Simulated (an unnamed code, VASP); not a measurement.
## SnTeSe: VASP beside the unnamed code

Wanted: the spread between two codes on one cell, functional and k mesh. The cell is taken from a series of runs on this material, whose earlier steps may have relaxed, scaled, displaced or heated it; both programs get it as it stands.

Method: plane waves, with VASP 6.6.1 beside it; PBE, in the unnamed code.

## Step 1: The structure

The cell holds 3 atoms: 1 Sn, 1 Se and 1 Te. Its edges and angles: a = 4.112 Å, b = 4.112 Å, c = 30.000 Å, α = 90.0°, β = 90.0°, γ = 120.0°. Vacuum lies along c.

Structure file:

```
Sn Se Te
1.0
     4.11239    0.00000    0.00000
    -2.05620    3.56143    0.00000
     0.00000    0.00000   30.00000
Sn Se Te
1 1 1
Cartesian
  0.0000 0.0000 10.0472
  0.0000 2.3743 11.5791
  2.0562 1.1871 8.2737
```

## Step 2: VASP: zone-centre phonons, PBE

Second derivatives magnify differences that forces hide, and they need a tight electronic threshold.

Lines of VASP's logs that name or quote its potential files are left out.

Contents of INCAR:

```
SYSTEM = SnTeSe
PREC = Accurate
ENCUT = 500
EDIFF = 1E-08
NELM = 120
ISMEAR = 1
SIGMA = 0.2
LREAL = .FALSE.
ALGO = Normal
GGA = PE
NBANDS = 19
LORBIT = 11
LWAVE = .FALSE.
LCHARG = .FALSE.
ISIF = 2
LDIPOL = .TRUE.
IDIPOL = 3
DIPOL = 0.5 0.5 0.332
LVHAR = .TRUE.
IBRION = 8
LASPH = .TRUE.
GGA_COMPAT = .FALSE.
NELMDL = -8
KPAR = 2
```

Contents of POSCAR:

```
SnTeSe
1.0
    4.1123906471      0.0000000000      0.0000000000
   -2.0561953235      3.5614347707      0.0000000000
    0.0000000000      0.0000000000     30.0000000000
Sn Se Te
1 1 1
Direct
    0.0000000000      0.0000000000      0.3349077487
    0.3333333333      0.6666666667      0.3859705600
    0.6666666667      0.3333333333      0.2757883578
```

Contents of KPOINTS:

```
Automatic mesh
0
Gamma
12 12 1
0 0 0
```

The projector-augmented-wave data sets are Sn_d, Se and Te (PBE family, release 64).

The run is started by

```sh
> mpirun -np 2 vasp_std
```

Numbers of over 12 decimals in the logs are rounded to 6 here.

Log:

```text
[banner, memory and clock lines left out]
running    2 mpi-ranks, on    1 nodes
 distrk:  each k-point on    1 cores,    2 groups
 distr:  one band on    1 cores,    1 groups

 POSCAR found type information on POSCAR SnSeTe
 POSCAR found :  3 types and       3 ions
 LDA part: xc-table for (Slater+PW92), standard interpolation
 POSCAR, INCAR and KPOINTS ok, starting setup
 FFT: planning ... GRIDC
 FFT: planning ... GRID_SOFT
 FFT: planning ... GRID
 WAVECAR not read
 entering main loop
       N       E                     dE             d eps       ncg     rms          rms(c)
DAV:   1     0.164629453410E+03    0.16463E+03   -0.98615E+03   874   0.955E+02
DAV:   2     0.746995977496E+01   -0.15716E+03   -0.15373E+03   959   0.207E+02
DAV:   3    -0.106868910572E+02   -0.18157E+02   -0.18066E+02   954   0.808E+01
DAV:   4    -0.111712800356E+02   -0.48439E+00   -0.48361E+00  1015   0.159E+01
DAV:   5    -0.111844467621E+02   -0.13167E-01   -0.13166E-01  1089   0.239E+00
DAV:   6    -0.111845790748E+02   -0.13231E-03   -0.13231E-03  1050   0.216E-01
DAV:   7    -0.111845846387E+02   -0.55639E-05   -0.55640E-05  1125   0.389E-02
DAV:   8    -0.111845847237E+02   -0.85030E-07   -0.84809E-07  1039   0.492E-03    0.539E+00
DAV:   9    -0.109796785408E+02    0.20491E+00   -0.73192E-01   936   0.655E+00    0.329E+00
DAV:  10    -0.109802480148E+02   -0.56947E-03   -0.37890E-01   776   0.335E+00    0.995E-01
DAV:  11    -0.109711624754E+02    0.90855E-02   -0.11296E-01   883   0.159E+00    0.345E-01
DAV:  12    -0.109701973987E+02    0.96508E-03   -0.65320E-03   919   0.641E-01    0.222E-01
DAV:  13    -0.109702667059E+02   -0.69307E-04   -0.27602E-03   873   0.222E-01    0.896E-02
DAV:  14    -0.109702646216E+02    0.20843E-05   -0.87521E-04   968   0.152E-01    0.331E-02
[...]
DAV:  25    -0.109704302608E+02   -0.56616E-06   -0.31267E-09   824   0.252E-04    0.140E-04
DAV:  26    -0.109704305871E+02   -0.32629E-06   -0.21782E-09   779   0.170E-04    0.177E-04
DAV:  27    -0.109704307553E+02   -0.16829E-06    0.70323E-10   768   0.947E-05    0.308E-05
DAV:  28    -0.109704308856E+02   -0.13027E-06    0.48546E-10   699   0.830E-05    0.741E-05
DAV:  29    -0.109704309299E+02   -0.44238E-07    0.11268E-09   757   0.479E-05    0.365E-05
DAV:  30    -0.109704309475E+02   -0.17673E-07    0.12672E-09   711   0.393E-05    0.259E-05
DAV:  31    -0.109704309583E+02   -0.10780E-07    0.12898E-09   680   0.350E-05    0.109E-05
DAV:  32    -0.109704309599E+02   -0.15721E-08    0.13472E-09   578   0.133E-05
   1 F= -.10970431E+02 E0= -.10970941E+02  d E =0.153017E-02
 Linear response reoptimize wavefunctions to high precision
DAV:   1    -0.109704309625E+02   -0.26489E-08    0.13466E-09   660   0.124E-05
DAV:   2    -0.109704309626E+02   -0.38199E-10    0.13485E-09   532   0.478E-06
DAV:   3    -0.109704309625E+02    0.54570E-10    0.13452E-09   484   0.247E-06
 Linear response DOF=           6
 Linear response progress:
  Degree of freedom:   1/  6
       N       E                     dE             d eps       ncg     rms          rms(c)
RMM:   1    -0.210516853556E+00   -0.21052E+00    0.57543E-01  3322   0.123E+01
RMM:   2    -0.215909403525E+00   -0.53925E-02   -0.14748E-02  5101   0.857E-01    0.803E-02
RMM:   3    -0.215797300409E+00    0.11210E-03   -0.12446E-03  5541   0.244E-01    0.421E-02
RMM:   4    -0.215572666631E+00    0.22463E-03   -0.13075E-04  5731   0.803E-02    0.206E-02
RMM:   5    -0.215452577682E+00    0.12009E-03   -0.22753E-05  5582   0.341E-02    0.553E-03
RMM:   6    -0.215453395159E+00   -0.81748E-06   -0.29526E-06  6273   0.130E-02    0.284E-03
RMM:   7    -0.215463436818E+00   -0.10042E-04   -0.53445E-07  5971   0.500E-03    0.388E-04
RMM:   8    -0.215462577202E+00    0.85962E-06   -0.18618E-07  6328   0.201E-03    0.266E-04
RMM:   9    -0.215464355993E+00   -0.17788E-05   -0.62632E-09  6033   0.891E-04    0.339E-05
RMM:  10    -0.215464515614E+00   -0.15962E-06   -0.22426E-08  6536   0.404E-04    0.153E-05
RMM:  11    -0.215464522628E+00   -0.70132E-08   -0.18788E-08  6270   0.191E-04    0.148E-05
[...]
RMM:   8    -0.227645839430E+00   -0.89199E-05   -0.14908E-05  1590   0.178E-02    0.662E-03
RMM:   9    -0.227691781733E+00   -0.45942E-04   -0.62234E-06  1398   0.104E-02    0.272E-03
RMM:  10    -0.227708535984E+00   -0.16754E-04   -0.44154E-06  1450   0.655E-03    0.165E-03
RMM:  11    -0.227718762489E+00   -0.10227E-04   -0.26435E-06  1448   0.497E-03    0.813E-04
RMM:  12    -0.227721238643E+00   -0.24762E-05   -0.74372E-07  1567   0.241E-03    0.467E-04
RMM:  13    -0.227723899013E+00   -0.26604E-05   -0.76018E-07  1438   0.188E-03    0.253E-04
RMM:  14    -0.227723932276E+00   -0.33263E-07   -0.55221E-07  1530   0.114E-03    0.225E-04
RMM:  15    -0.227722571575E+00    0.13607E-05   -0.16354E-07  1506   0.769E-04    0.166E-04
RMM:  16    -0.227721342305E+00    0.12293E-05   -0.16004E-07  1467   0.466E-04    0.113E-04
RMM:  17    -0.227719987863E+00    0.13544E-05   -0.16394E-07  1541   0.293E-04    0.301E-05
RMM:  18    -0.227719459901E+00    0.52796E-06   -0.62460E-08  1600   0.128E-04    0.274E-05
RMM:  19    -0.227719145740E+00    0.31416E-06    0.90659E-09  1512   0.871E-05    0.100E-05
RMM:  20    -0.227719044793E+00    0.10095E-06   -0.37159E-08  1494   0.564E-05    0.728E-06
[...]
RMM:  13    -0.806252891267E-01    0.60857E-09    0.65782E-09  5523   0.325E-06    0.558E-07
 first order change of Fermi-energy   0.52506E-04
 force on displaced ion       2 direction 1 :  -1.772  -0.001  -0.000
 Linear response progress:
  Degree of freedom:   4/  6
       N       E                     dE             d eps       ncg     rms          rms(c)
RMM:   1    -0.114960670624E+00   -0.11496E+00    0.53127E-02  1630   0.155E+00
RMM:   2    -0.104880970205E+00    0.10080E-01   -0.76069E-03  1412   0.410E-01    0.168E-01
RMM:   3    -0.103319480270E+00    0.15615E-02   -0.41671E-03  1347   0.228E-01    0.121E-01
RMM:   4    -0.102404333637E+00    0.91515E-03   -0.42126E-04  1296   0.988E-02    0.383E-02
RMM:   5    -0.102425939294E+00   -0.21606E-04   -0.11580E-04  1339   0.437E-02    0.186E-02
RMM:   6    -0.102528619009E+00   -0.10268E-03   -0.85702E-06  1476   0.146E-02    0.103E-02
RMM:   7    -0.102627509784E+00   -0.98891E-04   -0.88969E-06  1437   0.107E-02    0.218E-03
RMM:   8    -0.102634177604E+00   -0.66678E-05   -0.76718E-07  1496   0.309E-03    0.177E-03
RMM:   9    -0.102682450867E+00   -0.48273E-04   -0.16529E-06  1320   0.354E-03    0.129E-03
RMM:  10    -0.102693785068E+00   -0.11334E-04   -0.61980E-07  1425   0.170E-03    0.509E-04
RMM:  11    -0.102708994674E+00   -0.15210E-04   -0.88935E-07  1316   0.188E-03    0.323E-04
RMM:  12    -0.102708840429E+00    0.15425E-06    0.23826E-07  1517   0.601E-04    0.217E-04
RMM:  13    -0.102709327409E+00   -0.48698E-06    0.33133E-07  1372   0.877E-04    0.127E-04
RMM:  14    -0.102708605479E+00    0.72193E-06   -0.25824E-07  1529   0.237E-04    0.560E-05
[...]
RMM:  18    -0.102705967431E+00    0.71512E-07   -0.32409E-08  1493   0.341E-05    0.582E-06
RMM:  19    -0.102705914045E+00    0.53386E-07   -0.19025E-10  1427   0.217E-05    0.346E-06
RMM:  20    -0.102705964860E+00   -0.50816E-07    0.11899E-08  1405   0.849E-06    0.135E-06
RMM:  21    -0.102706053569E+00   -0.88708E-07   -0.32634E-09  1274   0.781E-06    0.184E-06
RMM:  22    -0.102706118699E+00   -0.65131E-07    0.23858E-09  1336   0.347E-06    0.840E-07
RMM:  23    -0.102706191915E+00   -0.73216E-07    0.12456E-09  1278   0.334E-06    0.940E-07
RMM:  24    -0.102706203846E+00   -0.11931E-07   -0.16992E-11   932   0.162E-06    0.482E-07
RMM:  25    -0.102706206835E+00   -0.29889E-08    0.19407E-10   811   0.122E-06    0.732E-08
 first order change of Fermi-energy  -0.48486E+00
 force on displaced ion       2 direction 3 :   0.000   0.000  -7.591
 Linear response progress:
  Degree of freedom:   5/  6
       N       E                     dE             d eps       ncg     rms          rms(c)
RMM:   1    -0.445591877080E-01   -0.44559E-01    0.34205E-02  6340   0.890E-01
RMM:   2    -0.443525281748E-01    0.20666E-03   -0.20890E-03  5019   0.230E-01    0.649E-02
RMM:   3    -0.444693193470E-01   -0.11679E-03   -0.15232E-04  5471   0.694E-02    0.440E-02
RMM:   4    -0.445978071277E-01   -0.12849E-03   -0.22816E-05  5600   0.289E-02    0.145E-02
RMM:   5    -0.446576031610E-01   -0.59796E-04   -0.27186E-06  5809   0.110E-02    0.323E-03
RMM:   6    -0.446606447091E-01   -0.30415E-05   -0.38845E-07  5632   0.399E-03    0.571E-04
RMM:   7    -0.446622607203E-01   -0.16160E-05   -0.24243E-07  5829   0.105E-03    0.222E-04
RMM:   8    -0.446631078284E-01   -0.84711E-06   -0.36690E-09  5666   0.396E-04    0.461E-05
RMM:   9    -0.446631429009E-01   -0.35072E-07    0.65451E-08  6320   0.133E-04    0.262E-05
RMM:  10    -0.446631219478E-01    0.20953E-07   -0.90311E-09  5704   0.496E-05    0.953E-06
RMM:  11    -0.446631371002E-01   -0.15152E-07   -0.46374E-08  5981   0.181E-05    0.409E-06
RMM:  12    -0.446631713711E-01   -0.34271E-07   -0.67107E-09  5723   0.870E-06    0.771E-07
RMM:  13    -0.446631713994E-01   -0.28290E-10    0.12351E-09  5426   0.294E-06    0.445E-07
 first order change of Fermi-energy  -0.41138E-04
 force on displaced ion       3 direction 1 :  -1.876  -0.000   0.000
 Linear response progress:
  Degree of freedom:   6/  6
       N       E                     dE             d eps       ncg     rms          rms(c)
RMM:   1    -0.780913399442E-01   -0.78091E-01    0.37471E-02  1636   0.128E+00
RMM:   2    -0.694286651017E-01    0.86627E-02   -0.71769E-03  1438   0.401E-01    0.171E-01
RMM:   3    -0.683332591398E-01    0.10954E-02   -0.45206E-03  1415   0.241E-01    0.133E-01
[... 3 lines left out ...]
RMM:   7    -0.674130369928E-01   -0.94459E-04   -0.66513E-06  1363   0.104E-02    0.224E-03
RMM:   8    -0.674335919702E-01   -0.20555E-04   -0.93408E-07  1540   0.395E-03    0.160E-03
RMM:   9    -0.674823549820E-01   -0.48763E-04   -0.13698E-06  1334   0.333E-03    0.842E-04
RMM:  10    -0.674954381608E-01   -0.13083E-04   -0.52835E-07  1430   0.160E-03    0.511E-04
RMM:  11    -0.675085907457E-01   -0.13153E-04   -0.75801E-07  1329   0.191E-03    0.256E-04
RMM:  12    -0.675096949994E-01   -0.11043E-05   -0.43115E-08  1485   0.695E-04    0.176E-04
RMM:  13    -0.675098115706E-01   -0.11657E-06   -0.92308E-07  1341   0.896E-04    0.829E-05
RMM:  14    -0.675091387603E-01    0.67281E-06    0.63980E-08  1434   0.277E-04    0.575E-05
RMM:  15    -0.675078876333E-01    0.12511E-05   -0.13758E-07  1413   0.326E-04    0.355E-05
RMM:  16    -0.675074159300E-01    0.47170E-06    0.17414E-07  1455   0.104E-04    0.172E-05
RMM:  17    -0.675069751041E-01    0.44083E-06   -0.95790E-08  1434   0.676E-05    0.795E-06
RMM:  18    -0.675067788074E-01    0.19630E-06    0.34811E-08  1434   0.438E-05    0.466E-06
RMM:  19    -0.675067493919E-01    0.29416E-07    0.41447E-08  1469   0.192E-05    0.188E-06
RMM:  20    -0.675068070939E-01   -0.57702E-07    0.23488E-09  1475   0.935E-06    0.127E-06
RMM:  21    -0.675069015118E-01   -0.94418E-07   -0.20531E-09  1283   0.661E-06    0.102E-06
RMM:  22    -0.675069545197E-01   -0.53008E-07   -0.28231E-09  1289   0.312E-06    0.477E-07
RMM:  23    -0.675070078096E-01   -0.53290E-07    0.47009E-10  1221   0.309E-06    0.323E-07
RMM:  24    -0.675070141318E-01   -0.63222E-08    0.17326E-09   794   0.113E-06    0.219E-07
 first order change of Fermi-energy  -0.14728E+01
 force on displaced ion       3 direction 3 :  -0.000   0.000  -6.402
 Linear response finished
```

Parts of OUTCAR (step 2):

```text
ion  position               nearest neighbor table
   1  0.000  0.000  0.335-   2 2.83   2 2.83   2 2.83   3 2.96   3 2.96   3 2.96
   2  0.333  0.667  0.386-   1 2.83   1 2.83   1 2.83
   3  0.667  0.333  0.276-   1 2.96   1 2.96   1 2.96

  LATTYP: Found a hexagonal cell.
 ALAT       =     4.1123906471
 C/A-ratio  =     7.2950268042

 Subroutine GETGRP returns: Found  6 space group operations
 (whereof  6 operations were pure point group operations)

The static configuration has the point symmetry C_3v.

 Found     19 irreducible k-points:

   k-points           NKPTS =     19   k-points in BZ     NKDIM =     19   number of bands    NBANDS=     19

   dimension x,y,z NGX =    30 NGY =   30 NGZ =  224
   dimension x,y,z NGXF=    60 NGYF=   60 NGZF=  448

   ENCUT  =  500.0 eV  36.75 Ry    6.06 a.u.   7.50  7.50 54.70*2*pi/ulx,y,z

   NELECT =      26.0000    total number of electrons

 k-points in reciprocal lattice and weights: Automatic mesh
   0.00000000  0.00000000  0.00000000       0.007
   0.08333333  0.00000000  0.00000000       0.042
   0.16666667  0.00000000  0.00000000       0.042
   0.25000000  0.00000000  0.00000000       0.042
   0.33333333 -0.00000000  0.00000000       0.042
   0.41666667  0.00000000  0.00000000       0.042
   0.50000000  0.00000000  0.00000000       0.021
   0.08333333  0.08333333  0.00000000       0.042
   0.16666667  0.08333333  0.00000000       0.083
[...]
0.33333333  0.25000000  0.00000000       0.083
   0.33333333  0.33333333  0.00000000       0.014

 dipolmoment           0.000000      0.000000      0.031704 electrons x Angstroem

 average (electrostatic) potential at core
       1-110.5366       2 -61.2368       3 -97.1436

  Total       -1.3663925     -1.3663925      0.0228397     -0.0000000      0.0000000      0.0000000
  in kB       -4.9824786     -4.9824786      0.0832839     -0.0000000      0.0000000      0.0000000
  external PRESSURE =      -3.2938911 kB  Pullay stress =       0.0000000 kB

  energy-cutoff  :      500.00
  volume of cell :      439.38
      direct lattice vectors                 reciprocal lattice vectors
     4.112390647  0.000000000  0.000000000     0.243167560  0.140392856  0.000000000
    -2.056195323  3.561434771  0.000000000     0.000000000  0.280785713  0.000000000
     0.000000000  0.000000000 30.000000000     0.000000000  0.000000000  0.033333333

 POSITION                                       TOTAL-FORCE (eV/Angst)
 -----------------------------------------------------------------------------------
      0.00000      0.00000     10.04723        -0.000000      0.000000     -0.003665
     -0.00000      2.37429     11.57912         0.000000      0.000000      0.011852
      2.05620      1.18714      8.27365        -0.000000     -0.000000     -0.008187
 -----------------------------------------------------------------------------------
    total drift:                               -0.000000     -0.000000     -0.000217

 Eigenvectors and eigenvalues of the dynamical matrix
 ----------------------------------------------------

   1 f  =    5.865332 THz    36.852967 2PiTHz  195.646410 cm-1    24.257052 meV
             X         Y         Z           dx          dy          dz
      0.000000  0.000000 10.047232     0.000000    0.000000   -0.584307
     -0.000000  2.374290 11.579117     0.000000    0.000000    0.770550
      2.056195  1.187145  8.273651    -0.000000   -0.000000    0.254634

   2 f  =    3.840137 THz    24.128289 2PiTHz  128.093166 cm-1    15.881521 meV
             X         Y         Z           dx          dy          dz
      0.000000  0.000000 10.047232     0.000000   -0.000000    0.262444
     -0.000000  2.374290 11.579117    -0.000000    0.000000    0.476326
      2.056195  1.187145  8.273651    -0.000000    0.000000   -0.839188

   3 f  =    3.189331 THz    20.039159 2PiTHz  106.384637 cm-1    13.190008 meV
             X         Y         Z           dx          dy          dz
      0.000000  0.000000 10.047232     0.402349    0.661233   -0.000000
     -0.000000  2.374290 11.579117    -0.290574   -0.477539   -0.000000
      2.056195  1.187145  8.273651    -0.154560   -0.254009   -0.000000

   4 f  =    3.189331 THz    20.039159 2PiTHz  106.384637 cm-1    13.190008 meV
             X         Y         Z           dx          dy          dz
      0.000000  0.000000 10.047232     0.661233   -0.402349    0.000000
     -0.000000  2.374290 11.579117    -0.477539    0.290574    0.000000
      2.056195  1.187145  8.273651    -0.254009    0.154560    0.000000

   5 f  =    2.284103 THz    14.351445 2PiTHz   76.189488 cm-1     9.446288 meV
             X         Y         Z           dx          dy          dz
      0.000000  0.000000 10.047232     0.106090    0.174350   -0.000000
     -0.000000  2.374290 11.579117     0.345585    0.567941   -0.000000
      2.056195  1.187145  8.273651    -0.373532   -0.613869   -0.000000

   6 f  =    2.284103 THz    14.351445 2PiTHz   76.189488 cm-1     9.446288 meV
             X         Y         Z           dx          dy          dz
      0.000000  0.000000 10.047232     0.174350   -0.106090    0.000000
     -0.000000  2.374290 11.579117     0.567941   -0.345585    0.000000
      2.056195  1.187145  8.273651    -0.613869    0.373532    0.000000

   7 f/i=    0.019074 THz     0.119844 2PiTHz    0.636235 cm-1     0.078883 meV
             X         Y         Z           dx          dy          dz
      0.000000  0.000000 10.047232    -0.500673    0.329484    0.000000
     -0.000000  2.374290 11.579117    -0.413928    0.272399    0.000000
      2.056195  1.187145  8.273651    -0.525158    0.345598    0.000000

   8 f/i=    0.019074 THz     0.119844 2PiTHz    0.636235 cm-1     0.078883 meV
             X         Y         Z           dx          dy          dz
      0.000000  0.000000 10.047232     0.329484    0.500673    0.000000
     -0.000000  2.374290 11.579117     0.272399    0.413928    0.000000
      2.056195  1.187145  8.273651     0.345598    0.525158    0.000000

   9 f/i=    1.237040 THz     7.772552 2PiTHz   41.263217 cm-1     5.115985 meV
             X         Y         Z           dx          dy          dz
      0.000000  0.000000 10.047232     0.000000   -0.000000    0.767925
     -0.000000  2.374290 11.579117     0.000000   -0.000000    0.423516
      2.056195  1.187145  8.273651     0.000000   -0.000000    0.480547

 ELASTIC MODULI CONTR FROM IONIC RELAXATION (kBar)
 Direction    XX          YY          ZZ          XY          YZ          ZX
 --------------------------------------------------------------------------------
 XX         -42.1381    -30.9374    -64.8167     -0.0000      4.1696      0.0000
 YY         -30.9374    -42.1381    -64.8167     -0.0000     -4.1696     -0.0000
 ZZ         -64.8167    -64.8167   -130.2219     -0.0000     -0.0000     -0.0000
 XY          -0.0000     -0.0000     -0.0000     -5.6003     -0.0000      8.2807
 YZ           4.1696     -4.1696     -0.0000     -0.0000    -20.6613     -0.0000
 ZX           0.0000     -0.0000     -0.0000      8.2807     -0.0000    -64.4281
 --------------------------------------------------------------------------------

 vacuum level on the upper side and lower side of the slab         2.303         1.911
```

The gap is read on the k-mesh alone, so it is an upper bound where the band edges lie off the mesh. Energies printed during the response cycles are not total energies of the cell. The gap is under twice the smearing width, so the edge states are partly filled and the run can't tell a small gap from a semimetal. Methfessel-Paxton smearing is not meant for a cell with a gap.

## Rerun: the dipole correction in a response run

The input of VASP's phonon run in step 2 combines linear response (IBRION = 8) with the dipole correction (LDIPOL). VASP doesn't warn of that, but in this version the combination can spoil the modes that move atoms along the normal. The modes show it: a free slab can be moved in any direction at no cost, so three of them must be zero, yet only two lie within 10 cm⁻¹ of zero.

The rerun leaves the dipole correction out. Changes to INCAR:

```diff
-LDIPOL = .TRUE.
-IDIPOL = 3
-DIPOL = 0.5 0.5 0.332
-LVHAR = .TRUE.
-KPAR = 2
+KPAR = 8
```

KPAR shares the k points among the ranks. Before and after:

| run | LDIPOL |
| --- | --- |
| first run | on |
| rerun | off |
| finite displacements | on |

The modes in cm⁻¹, with imaginary ones negative and each column sorted, so that a row need not be the same vibration throughout:

| no. | first run | rerun | finite displacements |
| --- | --- | --- | --- |
| 1 | -41.3 | -0.6 | -0.4 |
| 2 | -0.6 | -0.6 | -0.4 |
| 3 | -0.6 | -0.4 | -0.2 |
| 4 | 76.2 | 76.2 | 76.2 |
| 5 | 76.2 | 76.2 | 76.2 |
| 6 | 106.4 | 106.3 | 106.1 |
| 7 | 106.4 | 106.3 | 106.1 |
| 8 | 128.1 | 131.3 | 131.3 |
| 9 | 195.6 | 201.9 | 202.0 |

Finite displacements (IBRION = 6) are an independent check, and do work with the dipole correction. Row by row, the rerun and that check differ by at most 0.3 cm⁻¹. The first run was on 2 MPI ranks of Intel Xeon 6975P-C (Granite Rapids), shared host. The new runs used another build of VASP 6.6.1, on 8 MPI ranks of AMD EPYC (Zen 4) in a virtual machine, shared host.

Row by row, the first run and the rerun differ most at no. 1 (-41.3 against -0.6 cm⁻¹) and no. 9 (195.6 against 201.9 cm⁻¹). These values supersede the first ones. Other numbers and conclusions above still rest on the first settings, and may be off too.

(Continued in part 2 of 2.)

[Lines on the potential files, build, host, timing and source positions are cut from VASP's logs without a mark.]

[Logs are printed without paths, hosts, clocks, repeated set-up lines and the standing remarks that a program may print on its own settings, such as how far it seeks lower states.]

[Hosts, paths, dates, database ids (printed as entryN), source tags and the programs' standing remarks are cut or masked in the printed files.]

[VASP runs that did not converge can be left out without a line of their own.]
